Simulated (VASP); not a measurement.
# TiRuC2 with PBEsol + D4: from relaxation to properties, part 3 of 4

What structure does TiRuC2 take at this level, and what are its properties? The cell is invented: it takes the structure of a Materials Project entry for ZrTiC2 (space group 166 there), with some of its atoms replaced by other elements, volume scaled by an estimate. It may not be a known or stable phase. Left out of this account: at least 1 further run (relaxation: not told here). The atoms of the start are displaced at random from the sites of a R-3m cell.

VASP 6.6.1, plane waves and PAW; the level of theory is named at each step.

So far. Step 3 (Full relaxation (PBEsol + D4)): It ends with a largest force of 0.009 eV/Å and a pressure of 0.04 GPa. Step 4 (Density, ELF and potential (PBEsol + D4)): In this run the pressure is -0.05 GPa, small enough to go on; single stress components reach 0.06 GPa. The relaxed cell has a = 3.072, c = 14.100 Å (conventional setting).

**5. Bands along the symmetry lines (PBEsol + D4)**

Level of this step: PBEsol with D4; plane waves and PAW (Ru_pv, Ti_sv, C); invented cell (VASP).

Levels along the symmetry lines show where the bands peak and cross; KPOINTS_OPT computes them in the converged potential.

INCAR reads:

```
SYSTEM = TiRuC2
PREC = Accurate
ENCUT = 520
EDIFF = 1E-06
NELM = 100
ISMEAR = 0
SIGMA = 0.05
LREAL = .FALSE.
ALGO = Normal
GGA = PS
IVDW = 13
NBANDS = 31
LASPH = .TRUE.
LORBIT = 11
LWAVE = .FALSE.
LCHARG = .FALSE.
KPAR = 2
```

POSCAR reads:

```
TiRuC2
1.0
    1.5361499698      0.8868965974      4.6999418066
   -1.5361499698      0.8868965974      4.6999418066
    0.0000000000     -1.7737931947      4.6999418066
Ru Ti C
1 1 2
Direct
    0.9997592224      0.9997592224      0.9997592224
    0.4999985729      0.4999985729      0.4999985729
    0.7492614186      0.7492614186      0.7492614186
    0.2514237731      0.2514237731      0.2514237731
```

KPOINTS reads:

```
Automatic mesh
0
Gamma
7 7 7
0 0 0
```

KPOINTS_OPT reads:

```
Line mode
16
Line-mode
Reciprocal
  0.00000000   0.00000000   0.00000000 GAMMA
  0.50000000   0.00000000   0.00000000 L

  0.50000000   0.00000000   0.00000000 L
  0.50000000   0.19040607  -0.19040607 B1

  0.80959393   0.50000000   0.19040607 B
  0.50000000   0.50000000   0.50000000 Z

  0.50000000   0.50000000   0.50000000 Z
  0.00000000   0.00000000   0.00000000 GAMMA

  0.00000000   0.00000000   0.00000000 GAMMA
  0.34520303   0.00000000  -0.34520303 X

  0.65479697   0.34520303   0.00000000 Q
  0.50000000   0.50000000   0.00000000 F

  0.50000000   0.50000000   0.00000000 F
  0.65479697   0.65479697   0.19040607 P1

  0.65479697   0.65479697   0.19040607 P1
  0.50000000   0.50000000   0.50000000 Z

  0.50000000   0.00000000   0.00000000 L
  0.80959393   0.34520303   0.34520303 P
```

PAW data sets: Ru_pv, Ti_sv and C (PBE family, release 64).

On the command line:

```console
> mpirun -np 2 vasp_std
```

The program printed:

```text
[... set-up lines as in an earlier step ...]
 entering main loop
       N       E                     dE             d eps       ncg     rms          rms(c)
DAV:   1     0.358870256418E+03    0.35887E+03   -0.16938E+04  2728   0.128E+03
DAV:   2    -0.181849482243E+02   -0.37706E+03   -0.35572E+03  2819   0.394E+02
DAV:   3    -0.451240705887E+02   -0.26939E+02   -0.26228E+02  3888   0.997E+01
[... 3 lines left out ...]
DAV:   7    -0.385480415028E+02    0.22154E+01   -0.88590E+00  2977   0.269E+01    0.967E+00
DAV:   8    -0.382233635653E+02    0.32468E+00   -0.37391E+00  3117   0.129E+01    0.646E+00
DAV:   9    -0.380976723218E+02    0.12569E+00   -0.44582E-01  3159   0.572E+00    0.145E+00
DAV:  10    -0.380961166911E+02    0.15556E-02   -0.41414E-02  3196   0.138E+00    0.438E-01
DAV:  11    -0.380957506594E+02    0.36603E-03   -0.49316E-03  3081   0.635E-01    0.996E-02
DAV:  12    -0.380958096630E+02   -0.59004E-04   -0.33396E-04  3481   0.147E-01    0.371E-02
DAV:  13    -0.380958088714E+02    0.79160E-06   -0.49390E-05  3149   0.449E-02    0.105E-02
DAV:  14    -0.380958083861E+02    0.48526E-06   -0.36731E-06  3156   0.164E-02
   1 F= -.38893081E+02 E0= -.38891367E+02  d E =-.342830E-02
 Start KPOINTS_OPT (optional k-point list driver)
k-point batch [1-44\144]
       N       E                     dE             ncg
DAV:   1     0.468419216002E+04   -0.42509E+05     2736
DAV:   2    -0.115382680869E+05   -0.16222E+05     2833
DAV:   3    -0.126600638111E+05   -0.11218E+04     4096
DAV:   4    -0.127118179554E+05   -0.51754E+02     3453
DAV:   5    -0.127129856221E+05   -0.11677E+01     3371
DAV:   6    -0.127130106140E+05   -0.24992E-01     3126
DAV:   7    -0.127130113519E+05   -0.73788E-03     3243
DAV:   8    -0.127130113763E+05   -0.24447E-04     2413
DAV:   9    -0.127130113772E+05   -0.92849E-06     2091
[...]
k-point batch [133-144\144]
       N       E                     dE             ncg
DAV:   1     0.373600488621E+05   -0.16150E+05      744
DAV:   2     0.329313261223E+05   -0.44287E+04      786
DAV:   3     0.326313581262E+05   -0.29997E+03     1066
DAV:   4     0.326190448912E+05   -0.12313E+02     1051
DAV:   5     0.326188388746E+05   -0.20602E+00      786
DAV:   6     0.326188350372E+05   -0.38374E-02      926
DAV:   7     0.326188349238E+05   -0.11337E-03      816
DAV:   8     0.326188349204E+05   -0.34271E-05      788
DAV:   9     0.326188349202E+05   -0.12396E-06      527
```

It took 1.9 min on 2 MPI ranks of Intel Xeon Platinum 8488C (Sapphire Rapids), shared host; peak memory 0.51 GiB; 3.7 min of CPU time.

Parts of OUTCAR (step 5):

```text
   k-points           NKPTS =     44   k-points in BZ     NKDIM =     44   number of bands    NBANDS=     31

   NELECT =      34.0000    total number of electrons

 E-fermi :  11.4674

 k-point     1 :       0.0000    0.0000    0.0000
  band No.  band energies     occupation
    ...
     13       8.9135      2.00000
     14       8.9135      2.00000
     15      10.0871      2.00000
     16      11.3168      1.99998
     17      11.3168      1.99998
     18      11.8582      0.00000
     19      11.8582      0.00000
     20      12.4184      0.00000
     21      13.3007      0.00000
     22      13.3007      0.00000
    ...

  DFT-D4 for vdW energy calculation

  Edisp (eV):   -0.79727

  Total      -0.00268    -0.00268     0.00060     0.00000     0.00000     0.00000
  in kB      -0.11163    -0.11163     0.02500     0.00000     0.00000     0.00000
  external pressure =       -0.07 kB  Pullay stress =        0.00 kB

 POSITION                                       TOTAL-FORCE (eV/Angst)
 -----------------------------------------------------------------------------------
      0.00000      0.00000     14.09643         0.000000      0.000000      0.007681
      0.00000      0.00000      7.04989         0.000000      0.000000      0.005669
      0.00000      0.00000     10.56446         0.000000     -0.000000     -0.008712
      0.00000      0.00000      3.54503         0.000000     -0.000000     -0.004638
 -----------------------------------------------------------------------------------
    total drift:                               -0.000000      0.000000     -0.000170

  FREE ENERGIE OF THE ION-ELECTRON SYSTEM (eV)
  ---------------------------------------------------
  free  energy   TOTEN  =       -38.8930811163 eV

  energy  without entropy=      -38.8896528211  energy(sigma->0) =      -38.89136697

[... 8 parts as in an earlier step ...]

[... 8 further parts left out ...]
```

Within 0.02 Å the cell has space group R-3m; at a tight tolerance a small distortion makes it R3m. Spin-orbit coupling is off here; it would split degenerate levels.

Numbers from this step:

- bands: 31
- pressure: -0.006609 GPa

The electronic bands at the labelled points (eV, zero at the Fermi level; # counts the bands kept in this run, so #1 is VASP's band 10):

```csv
point,#5,#6,#7,#8,#9,#10,#11,#12
Γ,-2.55,-1.38,-0.15,-0.15,0.39,0.39,0.95,1.83
0.47 of the way,-3.24,-2.96,-1.32,-0.35,0.89,1.38,1.82,2.83
L,-4.00,-3.16,-1.11,-0.56,0.69,0.91,2.58,3.09
0.47 of the way,-4.17,-3.94,-0.81,-0.19,0.81,1.56,2.74,2.96
B1,-3.95,-3.57,-1.16,0.05,0.15,1.94,2.84,2.89
jump to B,-3.95,-3.57,-1.16,0.05,0.15,1.94,2.84,2.89
0.47 of the way,-4.39,-2.52,-1.86,-0.57,0.75,1.44,2.23,2.97
Z,-2.92,-2.92,-2.11,-2.11,0.85,1.02,1.02,1.80
0.47 of the way,-2.40,-2.29,-1.98,-1.98,0.88,1.39,1.39,2.30
Γ,-2.55,-1.38,-0.15,-0.15,0.39,0.39,0.95,1.83
0.47 of the way,-4.03,-3.19,-1.28,-0.09,0.83,1.65,2.20,2.42
X,-4.10,-3.58,-1.14,0.08,0.29,1.92,2.82,2.99
jump to Q,-4.10,-3.58,-1.14,0.08,0.29,1.92,2.82,2.99
0.47 of the way,-4.24,-2.36,-1.36,-0.21,-0.05,2.07,2.74,2.95
F,-3.94,-1.47,-0.81,-0.65,0.06,1.10,2.11,2.73
0.47 of the way,-3.93,-1.56,-0.89,-0.65,0.12,1.19,2.08,2.73
P1,-3.89,-1.84,-1.08,-0.64,0.29,1.45,1.98,2.75
0.53 of the way,-3.25,-3.16,-1.64,-0.91,1.03,1.22,1.89,2.94
Z,-2.92,-2.92,-2.11,-2.11,0.85,1.02,1.02,1.80
jump to L,-4.00,-3.16,-1.11,-0.56,0.69,0.91,2.58,3.09
0.47 of the way,-3.96,-2.75,-1.16,-0.59,0.48,1.36,2.50,3.10
P,-3.89,-1.84,-1.08,-0.64,0.29,1.45,1.98,2.75
```

Of the projections kept (Ru, Ti, C), the largest for each band there, as a share of the weight inside these atoms' spheres; weight between the spheres isn't counted:

```csv
point,#5,#6,#7,#8,#9,#10,#11,#12
Γ,Ru 0.88,Ru 0.64,Ti 0.60,Ti 0.60,C 0.91,C 0.91,C 0.95,Ti 0.84
L,Ti 0.46,Ti 0.47,Ru 0.78,Ru 1.00,Ru 0.82,Ti 0.83,Ti 0.99,Ti 0.91
B1,Ru 0.42,C 0.38,Ru 0.85,Ru 0.57,Ru 0.75,Ti 0.86,Ti 0.75,Ti 0.75
B,Ru 0.42,C 0.38,Ru 0.85,Ru 0.57,Ru 0.75,Ti 0.86,Ti 0.75,Ti 0.75
Z,Ti 0.57,Ti 0.57,Ru 0.99,Ru 0.99,Ru 0.52,Ti 0.99,Ti 0.99,Ti 0.72
Γ,Ru 0.88,Ru 0.64,Ti 0.60,Ti 0.60,C 0.91,C 0.91,C 0.95,Ti 0.84
```

There is no gap at this level.

**6. Total and projected DOS (PBEsol + D4)**

Here the states are counted by energy and projected on the atoms. The mesh is finer than in the run before.

Edit INCAR of step 5 so:

```diff
@@ -5,3 +5,3 @@
 NELM = 100
-ISMEAR = 0
+ISMEAR = -5
 SIGMA = 0.05
@@ -17 +17,2 @@
 KPAR = 2
+NEDOS = 2001
```

POSCAR is that of step 5.

KPOINTS reads:

```
Automatic mesh
0
Gamma
11 11 11
0 0 0
```

On the command line:

```console
> mpirun -np 2 vasp_std
```

The program printed:

```text
[... set-up lines as in an earlier step ...]
 entering main loop
       N       E                     dE             d eps       ncg     rms          rms(c)
DAV:   1     0.359975358107E+03    0.35998E+03   -0.16730E+04  9076   0.127E+03
DAV:   2    -0.180038834952E+02   -0.37798E+03   -0.35719E+03  9360   0.396E+02
DAV:   3    -0.450810326344E+02   -0.27077E+02   -0.26374E+02 13065   0.100E+02
[... 11 lines left out ...]
DAV:  15    -0.381107966977E+02   -0.21552E-05   -0.41170E-07  6311   0.471E-03    0.225E-03
DAV:  16    -0.381107978761E+02   -0.11784E-05   -0.89620E-08  6031   0.256E-03    0.800E-04
DAV:  17    -0.381107975184E+02    0.35774E-06   -0.21361E-08  5436   0.138E-03
   1 F= -.38908070E+02 E0= -.38908070E+02  d E =0.000000E+00
 -----------------------------------------------------------------------------
|                                                                             |
|           W    W    AA    RRRRR   N    N  II  N    N   GGGG   !!!           |
|           W    W   A  A   R    R  NN   N  II  NN   N  G    G  !!!           |
|           W    W  A    A  R    R  N N  N  II  N N  N  G       !!!           |
|           W WW W  AAAAAA  RRRRR   N  N N  II  N  N N  G  GGG   !            |
|           WW  WW  A    A  R   R   N   NN  II  N   NN  G    G                |
|           W    W  A    A  R    R  N    N  II  N    N   GGGG   !!!           |
|                                                                             |
|     Tetrahedron method does not include variations of the Fermi             |
|     occupations, so forces and stress will be inaccurate. We suggest        |
|     using a different smearing scheme ISMEAR = 1 or 2 for metals in         |
|     relaxations.                                                            |
|                                                                             |
 -----------------------------------------------------------------------------
```

It took 2.5 min on 2 MPI ranks; peak memory 0.69 GiB.

Parts of OUTCAR (step 6):

```text
   k-points           NKPTS =    146   k-points in BZ     NKDIM =    146   number of bands    NBANDS=     31

   NELECT =      34.0000    total number of electrons

 E-fermi :  11.4780

 k-point     1 :       0.0000    0.0000    0.0000
  band No.  band energies     occupation
    ...
     13       8.9283      2.00000
     14       8.9283      2.00000
     15      10.0925      2.00000
     16      11.3146      2.00000
     17      11.3146      2.00000
     18      11.8551      0.00000
     19      11.8551      0.00000
     20      12.4177      0.00000
     21      13.2923      0.00000
     22      13.2923      0.00000
    ...

  DFT-D4 for vdW energy calculation

  Edisp (eV):   -0.79727

  Total       0.04153     0.04153    -0.07981     0.00000    -0.00000     0.00000
  in kB       1.73171     1.73171    -3.32817     0.00000    -0.00000     0.00000
  external pressure =        0.05 kB  Pullay stress =        0.00 kB

 POSITION                                       TOTAL-FORCE (eV/Angst)
 -----------------------------------------------------------------------------------
      0.00000      0.00000     14.09643         0.000000      0.000000      0.012347
      0.00000      0.00000      7.04989         0.000000      0.000000      0.008129
      0.00000      0.00000     10.56446         0.000000     -0.000000     -0.093470
      0.00000      0.00000      3.54503         0.000000      0.000000      0.072994
 -----------------------------------------------------------------------------------
    total drift:                               -0.000000      0.000000     -0.000070

  FREE ENERGIE OF THE ION-ELECTRON SYSTEM (eV)
  ---------------------------------------------------
  free  energy   TOTEN  =       -38.9080702486 eV

  energy  without entropy=      -38.9080702486  energy(sigma->0) =      -38.90807025

[... 6 parts as in an earlier step ...]

[... 10 further parts left out ...]
```

Force components of up to 0.09 eV/Å appear here. Mesh or smearing differ from those of the relaxation, so its positions hold an error of that kind, and the forces of a metal with tetrahedra are inexact too. With tetrahedra the forces and stress of a metal are not exact derivatives of the energy.

Numbers from this step:

| Item | Value |
| --- | --- |
| SCF cycles | 17 |
| irreducible k-points | 146 |
| free energy (TOTEN) | -38.91 eV |
| Fermi energy | 11.48 eV |
| pressure | 0.004508 GPa |
| DOS at the Fermi level, one point of the energy grid | 1.851 states/eV/cell |

The density of states has structure finer than the step of the table below, so its rows give means over 0.5 eV, whole bins alone (the curve runs from -12.0 to 5.49 eV). Peaks (eV: height): total -5.10: 6.82, -4.61: 5.54, 1.93: 4.68, 2.90: 8.00; Ti d -4.05: 0.792, 1.93: 2.69, 2.90: 5.41; Ru d -5.42: 1.90, -5.10: 2.68, -4.61: 1.49, -0.33: 2.35; C p -5.42: 0.942, -5.10: 1.30, -4.61: 1.14, -4.13: 0.918; Ru p -10.91: 0.151, -5.10: 0.149, -4.61: 0.197, -4.05: 0.0933.

States under -12.0 eV and over 5.5 eV are left out. The density of states by energy, zero at the Fermi level; means over each step; 7 of 9 lines; values in states/eV/cell:

| energy (eV) | total | Ti d | Ru d | C p | Ru p | Ti p | C s |
| --- | --- | --- | --- | --- | --- | --- | --- |
| -11.5 | 2.11 | 0.0686 | 0.277 | 0.0124 | 0.0429 | 0.0463 | 0.855 |
| -11.0 | 2.67 | 0.116 | 0.258 | 0.0133 | 0.0988 | 0.0643 | 1.14 |
| -10.5 | 0.935 | 0.0268 | 0.0570 | 0.00531 | 0.0459 | 0.0337 | 0.412 |
| -10.0 | 0.0850 | 0.00140 | 0.00426 | 5.3e-4 | 0.00424 | 0.00384 | 0.0389 |
| -9.5 | 7.9e-4 | 0 | 1.4e-5 | 0 | 3.8e-5 | 3.3e-5 | 3.8e-4 |
| -9.0 | 0 | 0 | 0 | 0 | 0 | 0 | 0 |
| -8.5 | 0 | 0 | 0 | 0 | 0 | 0 | 0 |
| -8.0 | 0.00753 | 4.2e-4 | 0.00157 | 0.00136 | 3.3e-5 | 3.0e-5 | 1.0e-4 |
| -7.5 | 0.330 | 0.0184 | 0.0731 | 0.0596 | 0.00266 | 0.00232 | 0.00505 |
| -7.0 | 0.907 | 0.0470 | 0.229 | 0.167 | 0.0122 | 0.00964 | 0.0137 |
| -6.5 | 2.22 | 0.0930 | 0.665 | 0.426 | 0.0385 | 0.0280 | 0.0250 |
| -6.0 | 1.25 | 0.0669 | 0.365 | 0.253 | 0.0238 | 0.0333 | 0.0128 |
| -5.5 | 3.80 | 0.231 | 1.41 | 0.761 | 0.0752 | 0.104 | 0.0340 |
| -5.0 | 3.83 | 0.243 | 1.45 | 0.736 | 0.0890 | 0.124 | 0.0313 |
| -4.5 | 3.25 | 0.407 | 0.872 | 0.670 | 0.109 | 0.0926 | 0.0328 |
| -4.0 | 3.24 | 0.632 | 0.820 | 0.668 | 0.0728 | 0.0446 | 0.0295 |
| -3.5 | 1.93 | 0.410 | 0.464 | 0.412 | 0.0475 | 0.0211 | 0.0112 |
| -3.0 | 1.73 | 0.379 | 0.431 | 0.381 | 0.0411 | 0.0154 | 0.00726 |
| -2.5 | 1.15 | 0.238 | 0.301 | 0.254 | 0.0285 | 0.0126 | 0.00369 |
| -2.0 | 0.854 | 0.151 | 0.317 | 0.152 | 0.0163 | 0.00953 | 0.00373 |
| -1.5 | 1.50 | 0.225 | 0.633 | 0.245 | 0.0256 | 0.0181 | 0.00857 |
| -1.0 | 2.26 | 0.192 | 1.15 | 0.356 | 0.0396 | 0.0311 | 0.0181 |
| -0.5 | 2.31 | 0.335 | 1.37 | 0.238 | 0.0252 | 0.0162 | 0.00762 |
| 0.0 | 2.49 | 0.345 | 1.50 | 0.251 | 0.0321 | 0.0116 | 0.0101 |
| 0.5 | 2.08 | 0.451 | 0.819 | 0.349 | 0.0378 | 0.0192 | 0.0144 |
| 1.0 | 1.33 | 0.493 | 0.355 | 0.193 | 0.0169 | 0.0108 | 0.0122 |
| 1.5 | 2.53 | 1.27 | 0.504 | 0.276 | 0.0159 | 0.0129 | 0.0345 |
| 2.0 | 3.51 | 1.90 | 0.670 | 0.367 | 0.0208 | 0.0220 | 0.0293 |
| 2.5 | 2.54 | 1.54 | 0.326 | 0.274 | 0.0114 | 0.0182 | 0.0230 |
| 3.0 | 4.87 | 3.05 | 0.432 | 0.623 | 0.0293 | 0.0359 | 0.0334 |
| 3.5 | 1.95 | 0.637 | 0.458 | 0.379 | 0.0174 | 0.0393 | 0.0443 |
| 4.0 | 1.65 | 0.396 | 0.505 | 0.307 | 0.0171 | 0.0346 | 0.0820 |
| 4.5 | 1.81 | 0.431 | 0.613 | 0.288 | 0.0176 | 0.0354 | 0.122 |
| 5.0 | 1.54 | 0.517 | 0.405 | 0.221 | 0.0201 | 0.0254 | 0.101 |

Force by atom:

```
atom  x (eV/Å)  y (eV/Å)  z (eV/Å)    size
 Ru1    0.0000    0.0000    0.0123  0.0123
 Ti2    0.0000    0.0000    0.0081  0.0081
  C3    0.0000    0.0000   -0.0935  0.0935
  C4    0.0000    0.0000    0.0730  0.0730
```

The finer mesh and the other smearing move the Fermi level by +0.01 eV from the 7×7×7 run, a small shift, which tests the Fermi level alone. Of the states within 0.3 eV of the Fermi level, the largest shares in the PAW spheres are Ru d 60 %, Ti d 14 % and C p 10 %. The rest lies in smaller channels or between the spheres.

**7. Band structure (TB-mBJ)**

This step: TB-mBJ; plane waves and PAW (Ru_pv, Ti_sv, C); invented cell (VASP 6.6.1).

Levels along the symmetry lines show where the bands peak and cross; KPOINTS_OPT computes them in the converged potential. TB-mBJ is a local potential fitted to gaps: it costs far less than a hybrid but gives no energy.

INCAR reads:

```
SYSTEM = TiRuC2
PREC = Accurate
ENCUT = 520
EDIFF = 1E-06
NELM = 150
ISMEAR = 0
SIGMA = 0.05
LREAL = .FALSE.
ALGO = Normal
METAGGA = MBJ
LASPH = .TRUE.
NBANDS = 31
LORBIT = 11
LWAVE = .FALSE.
LCHARG = .FALSE.
KPAR = 2
```

POSCAR is that of step 6.

KPOINTS reads:

```
Automatic mesh
0
Gamma
7 7 7
0 0 0
```

KPOINTS_OPT is that of step 5.

On the command line:

```console
> mpirun -np 2 vasp_std
```

The program printed:

```text
[banner, memory and clock lines left out]
running    2 mpi-ranks, on    1 nodes
[...]
[... a notice as in an earlier step ...]

 LDA part: xc-table for (None), standard interpolation
 POSCAR, INCAR and KPOINTS ok, starting setup
[...]
entering main loop
       N       E                     dE             d eps       ncg     rms          rms(c)
DAV:   1     0.648718989798E+03    0.64872E+03   -0.16675E+04  2728   0.126E+03
DAV:   2     0.277612545720E+03   -0.37111E+03   -0.34855E+03  2847   0.389E+02
DAV:   3     0.250812947950E+03   -0.26800E+02   -0.26078E+02  4013   0.975E+01
DAV:   4     0.249575002887E+03   -0.12379E+01   -0.12261E+01  3763   0.162E+01
[...]
DAV:   8     0.214410054515E+03   -0.43845E+02   -0.17708E+02  3008   0.744E+01    0.942E+02
DAV:   9     0.262815305637E+03    0.48405E+02   -0.29972E+01  2903   0.496E+01    0.926E+02
DAV:  10     0.235126538898E+03   -0.27689E+02   -0.23432E+01  3064   0.316E+01    0.925E+02
[... 91 further cycles ...]
DAV: 102    -0.196177061883E+04    0.72766E+02   -0.25747E+04  3367   0.957E+02    0.108E+03
DAV: 103    -0.242799003977E+03    0.17190E+04   -0.10503E+04  3223   0.894E+02    0.102E+03
DAV: 104    -0.475891116838E+04   -0.45161E+04   -0.37495E+04  3879   0.172E+03    0.288E+02
DAV: 105     0.723891530850E+03    0.54828E+04   -0.17473E+04  3067   0.130E+03    0.399E+02
[...]
DAV: 109     0.712655492883E+03    0.39251E+03   -0.46515E+03  2728   0.100E+03    0.321E+02
DAV: 110     0.509961287059E+03   -0.20269E+03   -0.10759E+03  3176   0.367E+02    0.377E+02
DAV: 111    -0.300231535391E+02   -0.53998E+03   -0.34228E+03  4578   0.252E+02    0.762E+02
|                                                                             |
|     EEEEEEE  RRRRRR   RRRRRR   OOOOOOO  RRRRRR      ###     ###     ###     |
|     E        R     R  R     R  O     O  R     R     ###     ###     ###     |
|     E        R     R  R     R  O     O  R     R     ###     ###     ###     |
|     EEEEE    RRRRRR   RRRRRR   O     O  RRRRRR       #       #       #      |
|     E        R   R    R   R    O     O  R   R                               |
|     E        R    R   R    R   O     O  R    R      ###     ###     ###     |
|     EEEEEEE  R     R  R     R  OOOOOOO  R     R     ###     ###     ###     |
|                                                                             |
|     EDDAV: Call to ZHEGV failed. Returncode = 7 1 8                         |
|                                                                             |
|       ---->  I REFUSE TO CONTINUE WITH THIS SICK JOB ... BYE!!! <----       |
|                                                                             |

1
1
```

Run time: 7.2 min. Hardware: 2 MPI ranks.

The run ended with an error.

VASP's message: “EDDAV: Call to ZHEGV failed. Returncode = 7 1 8”. No number of this run is used.

**Going back to the run that failed**

The band run in step 7 stopped with an error:

```text
|     EDDAV: Call to ZHEGV failed. Returncode = 7 1 8                         |
```

The new tries, beside the failed run:

| run | outcome | wall time |
| --- | --- | --- |
| first run | stopped with an error | 7.2 min |
| the same settings | not converged after 150 cycles | 7.5 min |
| gentler mixing of the density and more electronic steps | converged after 49 cycles | 2.6 min |

The first run was on 2 MPI ranks of Intel Xeon Platinum 8488C (Sapphire Rapids), shared host. The new runs used another build of VASP 6.6.1, on 4 MPI ranks of AMD EPYC (Zen 4) in a virtual machine, shared host. The input that worked differs from the first in these lines:

```diff
-NELM = 150
+NELM = 400
-KPAR = 2
+KPAR = 4
+AMIN = 0.01
+AMIX = 0.1
+BMIX = 1
```

KPAR shares the k points among the ranks. Started by `mpirun -np 4 vasp_std`, it ends with:

```text
DAV:  47     0.261057483089E+03   -0.34985E-04   -0.32411E-08  1406   0.133E-03    0.210E-03
DAV:  48     0.261057475918E+03   -0.71701E-05   -0.90039E-09  1406   0.657E-04    0.228E-03
DAV:  49     0.261057476770E+03    0.85127E-06   -0.14847E-09  1406   0.292E-04
   1 F= 0.26105748E+03 E0= 0.26105955E+03  d E =-.414327E-02
```

Among its results: no gap.

(Part 3 of 4 ends here.)

[Lines on the potential files, build, host, timing and source positions are cut from VASP's logs without a mark.]

[Logs are printed without paths, hosts, clocks, repeated set-up lines and the standing remarks that a program may print on its own settings, such as how far it seeks lower states.]

[Hosts, paths, dates, database ids (printed as entryN), source tags and the programs' standing remarks are cut or masked in the printed files.]

[In band tables of VASP the shares of atoms and orbitals are scaled to a sum of 1 inside the atoms' spheres.]
